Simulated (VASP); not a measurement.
# MgO (Fm-3m) in VASP: notebook, part 2 of 2

VASP 6.6.1.

## (4) Single point, LDA

This run uses another cell than the first one, of 8.99 Å³/atom, 0.935 times its volume.

The input, INCAR:

```
SYSTEM = MgO
PREC = Accurate ; ENCUT = 600
EDIFF = 1E-6 ; ISMEAR = -1
SIGMA = 0.02 ; LREAL = .FALSE.
LASPH = .TRUE. ; NELM = 120
ALGO = Normal ; ISIF = 2
LWAVE = .FALSE. ; LCHARG = .TRUE.
LELF = .TRUE. ; LVHAR = .TRUE.
NBANDS = 15 ; GGA_COMPAT = .FALSE.
```

The input, KPOINTS:

```
Automatic mesh
0
G
  10 10 10
  0 0 0
```

The input, POSCAR:

```
MgO
1.0
    0.0000000000      2.0796199009      2.0796199009
    2.0796199009      0.0000000000      2.0796199009
    2.0796199009      2.0796199009      0.0000000000
Mg O
1 1
Direct
    0.0000000000      0.0000000000      0.0000000000
    0.5000000000      0.5000000000      0.5000000000
```

Potentials or basis: VASP PAW LDA potentials, release 64 (Mg_sv, O).

Run with:

```
> cat potpaw_LDA.64/Mg_sv/POTCAR potpaw_LDA.64/O/POTCAR > POTCAR
> mpirun -np 1 vasp_std > vasp.out
```

OUTCAR:

```text
SYSTEM = MgO
   PREC = Accurate
   ENCUT = 600
   EDIFF = 1E-6
   ISMEAR = -1
   LREAL = .FALSE.
   LASPH = .TRUE.
   NELM = 120
   ISIF = 2

 ion  position               nearest neighbor table
   1  0.000  0.000  0.000-   2 2.08   2 2.08   2 2.08   2 2.08   2 2.08   2 2.08
   2  0.500  0.500  0.500-   1 2.08   1 2.08   1 2.08   1 2.08   1 2.08   1 2.08

  LATTYP: Found a face centered cubic cell.
 ALAT       =     4.1592398018

  Lattice vectors:

 A1 = (   0.0000000000,   2.0796199009,   2.0796199009)
 A2 = (   2.0796199009,   0.0000000000,   2.0796199009)
 A3 = (   2.0796199009,   2.0796199009,   0.0000000000)

Analysis of symmetry for initial positions (statically):
=====================================================================
 Subroutine PRICEL returns:
 Original cell was already a primitive cell.

 Routine SETGRP: Setting up the symmetry group for a
 face centered cubic supercell.

 Subroutine GETGRP returns: Found 48 space group operations
 (whereof 48 operations were pure point group operations)
 out of a pool of 48 trial point group operations.

The static configuration has the point symmetry O_h .

Analysis of symmetry for dynamics (positions and initial velocities):
=====================================================================
 Subroutine PRICEL returns:
 Original cell was already a primitive cell.

 Routine SETGRP: Setting up the symmetry group for a
 face centered cubic supercell.

 Subroutine GETGRP returns: Found 48 space group operations
 (whereof 48 operations were pure point group operations)
 out of a pool of 48 trial point group operations.

The dynamic configuration has the point symmetry O_h .

 Subroutine INISYM returns: Found 48 space group operations
 (whereof 48 operations are pure point group operations),
 and found     1 'primitive' translations

----------------------------------------------------------------------------------------

                                     Primitive cell

  volume of cell :      17.9880

[... 117 lines left out ...]
   LEPSILON=     F    determine dielectric tensor
   LRPA    =     F    only Hartree local field effects (RPA)
 non-spin polarized calculation
  energy-cutoff  :      600.00
  volume of cell :       17.99
 maximum number of plane-waves:       620
   NGX = 11   NGY = 11   NGZ = 11

 number of electron      15.9999982 magnetization

 Free energy of the ion-electron system (eV)
  ---------------------------------------------------
  ext. energy  EPLUGINS =         0.00000000
  ---------------------------------------------------
  free energy    TOTEN  =       -13.24588524 eV

  energy without entropy =      -13.24588524  energy(sigma->0) =      -13.24588524

 E-fermi :   3.3969     XC(G=0): -12.1310

 val. band max:        2.8672147280   @ k =   0.0000   0.0000   0.0000
 cond. band min:       7.9242702478   @ k =   0.0000   0.0000   0.0000
 fundamental gap:      5.0570555198
 Fermi energy:         3.3969201559

 k-point     1 :       0.0000    0.0000    0.0000
  band No.  band energies     occupation
      1     -68.3477      2.00000
      2     -35.8097      2.00000
      3     -35.8097      2.00000
      4     -35.8097      2.00000
      5     -14.3202      2.00000
      6       2.8672      2.00000
      7       2.8672      2.00000
      8       2.8672      2.00000
      9       7.9243      0.00000
     10      18.5959      0.00000
     11      18.5959      0.00000
     12      18.5959      0.00000
     13      22.7247      0.00000
     14      24.4038      0.00000
[... 401 lines left out ...]
      2     -35.8845      2.00000
      3     -35.8394      2.00000
      4     -35.8364      2.00000
      5     -12.9287      2.00000
      6      -0.8704      2.00000
      7       1.4882      2.00000
      8       1.7215      2.00000
      9      12.5881      0.00000
     10      13.0158      0.00000
     11      16.6152      0.00000
     12      21.2279      0.00000
     13      21.4455      0.00000
     14      27.8868      0.00000
     15      30.3308      0.00000

 [... further k-points ...]

------------------------ aborting loop because EDIFF is reached ----------------------------------------

  FORCE on cell =-STRESS in cart. coord.  units (eV):
  Direction    XX          YY          ZZ          XY          YZ          ZX
  --------------------------------------------------------------------------------------
  -------------------------------------------------------------------------------------
  Total        0.0422102      0.0422102      0.0422102     -0.0000000      0.0000000     -0.0000000
  in kB        3.7596367      3.7596367      3.7596367     -0.0000000      0.0000000     -0.0000000
  external PRESSURE =       3.7596367 kB  Pullay stress =       0.0000000 kB

 VOLUME and BASIS-vectors are now :
 -----------------------------------------------------------------------------
  energy-cutoff  :      600.00
  volume of cell :       17.99
      direct lattice vectors                 reciprocal lattice vectors
     0.000000000  2.079619901  2.079619901    -0.240428551  0.240428551  0.240428551
     2.079619901  0.000000000  2.079619901     0.240428551 -0.240428551  0.240428551
     2.079619901  2.079619901  0.000000000     0.240428551  0.240428551 -0.240428551

 POSITION                                       TOTAL-FORCE (eV/Angst)
 -----------------------------------------------------------------------------------
      0.00000      0.00000      0.00000         0.000000     -0.000000     -0.000000
      2.07962      2.07962      2.07962        -0.000000      0.000000      0.000000
 -----------------------------------------------------------------------------------
    total drift:                                0.000000     -0.000000     -0.000000

  FREE ENERGIE OF THE ION-ELECTRON SYSTEM (eV)
  ---------------------------------------------------
  free  energy   TOTEN  =       -13.2458852357 eV

  energy  without entropy=      -13.2458852357  energy(sigma->0) =      -13.24588524
```

stdout:

```text
POSCAR found type information on POSCAR MgO
 POSCAR found :  2 types and       2 ions
 scaLAPACK will be used
 LDA part: xc-table for (Slater(with rela. corr.)+CA(PZ))
 , standard interpolation
 POSCAR, INCAR and KPOINTS ok, starting setup
 FFT: planning ... GRIDC
 FFT: planning ... GRID_SOFT
 FFT: planning ... GRID
 WAVECAR not read
 entering main loop
```

Run time: 15 s. Hardware: 1 thread of AMD EPYC 7R13 (Zen 3), shared host; peak memory 0.1 GiB.

What came out:

| Item | Value |
| --- | --- |
| Free energy | -13.2459 eV |
| Pressure | 0.4 GPa |
| Band gap on the k mesh | 5.06 eV, direct |

Levels at points of the mesh, in eV from the valence-band top:
| k point | band 5 | band 6 | band 7 | band 8 | band 9 | band 10 | band 11 | band 12 |
| --- | --- | --- | --- | --- | --- | --- | --- | --- |
| (0.00, 0.00, 0.00) | -17.19 | 0.00 | 0.00 | 0.00 | 5.06 | 15.73 | 15.73 | 15.73 |
| (0.50, 0.00, 0.00) | -15.70 | -4.86 | -0.71 | -0.71 | 7.97 | 12.85 | 16.39 | 16.39 |
| (0.50, 0.50, 0.00) | -15.47 | -4.28 | -1.42 | -1.42 | 8.92 | 10.17 | 13.29 | 19.22 |

Caveat: the cutoff is under 1.25 times the usual one of these potentials, so pressure, stress and relaxed cells hold a basis-set (Pulay) error.

## (5) Single point, r2SCAN

This run uses another cell than the first one, of 9.29 Å³/atom, 0.966 times its volume.

The input, POSCAR:

```
MgO
1.0
    0.0000000000      2.1021674168      2.1021674168
    2.1021674168      0.0000000000      2.1021674168
    2.1021674168      2.1021674168      0.0000000000
Mg O
1 1
Direct
    0.0000000000      0.0000000000      0.0000000000
    0.5000000000      0.5000000000      0.5000000000
```

The input, INCAR.step1:

```
PREC = Accurate ; ENCUT = 660
ISMEAR = 0 ; SIGMA = 0.01
LREAL = F ; LASPH = T
NELM = 120 ; NBANDS = 15
GGA = PE ; ALGO = Normal
EDIFF = 1E-5 ; LWAVE = T
LCHARG = F ; GGA_COMPAT = F
```

The input, INCAR.step2:

```
PREC = Accurate ; ENCUT = 660
EDIFF = 1E-6 ; ISMEAR = 0
SIGMA = 0.01 ; LREAL = F
LASPH = T ; NELM = 120
ALGO = Normal ; ISIF = 2
LWAVE = F ; LCHARG = F
METAGGA = R2SCAN ; LMIXTAU = T
NBANDS = 15 ; ISTART = 1
GGA_COMPAT = F
```

The input, KPOINTS:

```
Automatic mesh
0
Gamma
  10 10 10
```

Potentials or basis: VASP PAW PBE potentials, release 64 (Mg_sv, O).

Run with:

```
> cat potpaw_PBE.64/Mg_sv/POTCAR potpaw_PBE.64/O/POTCAR > POTCAR
> cp INCAR.step1 INCAR
> mpirun -np 1 vasp_std > vasp.out
> cp INCAR.step2 INCAR
> mpirun -np 1 vasp_std > vasp.out
```

It took 74 s on 1 thread of AMD EPYC 7R13 (Zen 3), shared host; peak memory 0.14 GiB.

Results (log left out):

| Quantity | Value |
| --- | --- |
| Free energy | -16.1732 eV |
| Pressure | -0.2 GPa |
| Band gap on the k mesh | 5.71 eV, direct |

Levels at points of the mesh, in eV from the valence-band top:
```tsv
k point	band 6	band 7	band 8	band 9	band 10	band 11
(0.00, 0.00, 0.00)	0.00	0.00	0.00	5.71	16.89	16.89
(0.50, 0.00, 0.00)	-4.62	-0.68	-0.68	8.87	13.92	17.56
(0.50, 0.50, 0.00)	-4.10	-1.37	-1.37	10.05	11.24	14.38
```

Caveat: the PAW data sets were made with another functional, which shifts forces and pressure a little.

## (6) Overview

```tsv
task	level	potentials or basis	cell	cutoff (eV)	smearing	second run	gap on the mesh (eV)	pressure (GPa)	relaxed volume (Å³/atom)
relaxation of cell and atoms	r2SCAN	VASP PAW PBE potentials, release 64 (Mg, O)	relaxed from a = 3.008 Å, angles 60.0°, 2 atoms	600	fermi-dirac 0.02 eV	-	5.75	0.0	9.21
relaxation of cell and atoms	LDA	VASP PAW LDA potentials, release 64 (Mg_sv, O)	relaxed from a = 3.008 Å, angles 60.0°, 2 atoms	600	fermi-dirac 0.02 eV	valence_matched	5.04	0.0	9.00
single point	LDA	VASP PAW LDA potentials, release 64 (Mg_sv, O)	a = 2.941 Å, angles 60.0°, 2 atoms	600	fermi-dirac 0.02 eV	valence_matched	5.06	0.4	-
single point	r2SCAN	VASP PAW PBE potentials, release 64 (Mg_sv, O)	a = 2.973 Å, angles 60.0°, 2 atoms	660	gaussian 0.01 eV	valence_matched	5.71	-0.2	-
```

Alike in all rows: no spin polarisation; k mesh 10 × 10 × 10.

Caveats: the PAW data sets were made with another functional, which shifts forces and pressure a little (some runs); the cutoff is under 1.25 times the usual one of these potentials, so pressure, stress and relaxed cells hold a basis-set (Pulay) error (some runs).

Absolute energies hang on the potentials; compare differences alone.

Checking the settings:

A setting needs another look in some of the VASP runs behind these results. With these potentials the plane-wave cutoff is too low for an accurate stress. An incomplete basis shows most in the stress, where it acts as a false pressure (Pulay stress), and so also in a relaxed cell. The usual choice for stresses is about 1.3 times the largest ENMAX.

Each run in the table below was done again with the change shown and all else as before. No other runs are compared here.

| run | change | quantity | first run | second run |
| --- | --- | --- | --- | --- |
| step 4: MgO, LDA, 10×10×10 mesh, Mg_sv, fixed geometry | ENCUT 600 → 650 | pressure (GPa) | 0.38 | 0.00 |
| MgO, LDA, 10×10×10 mesh, Mg_sv, relaxed cell; its input isn't in this part, but step 6 uses its results | ENCUT 600 → 650 | relaxed volume per atom (Å³) | 9.00 | 8.99 |

As far as this setting goes, the second runs' values are the better ones. The other settings and the input cells are as before, and weren't tested. What the text above works out from the first values needs another look.

All runs used VASP 6.6.1, the later ones in a build with local bug fixes that don't change this comparison. The second runs took 6 s to 13 s each on one core of an Intel Xeon, on a shared host.
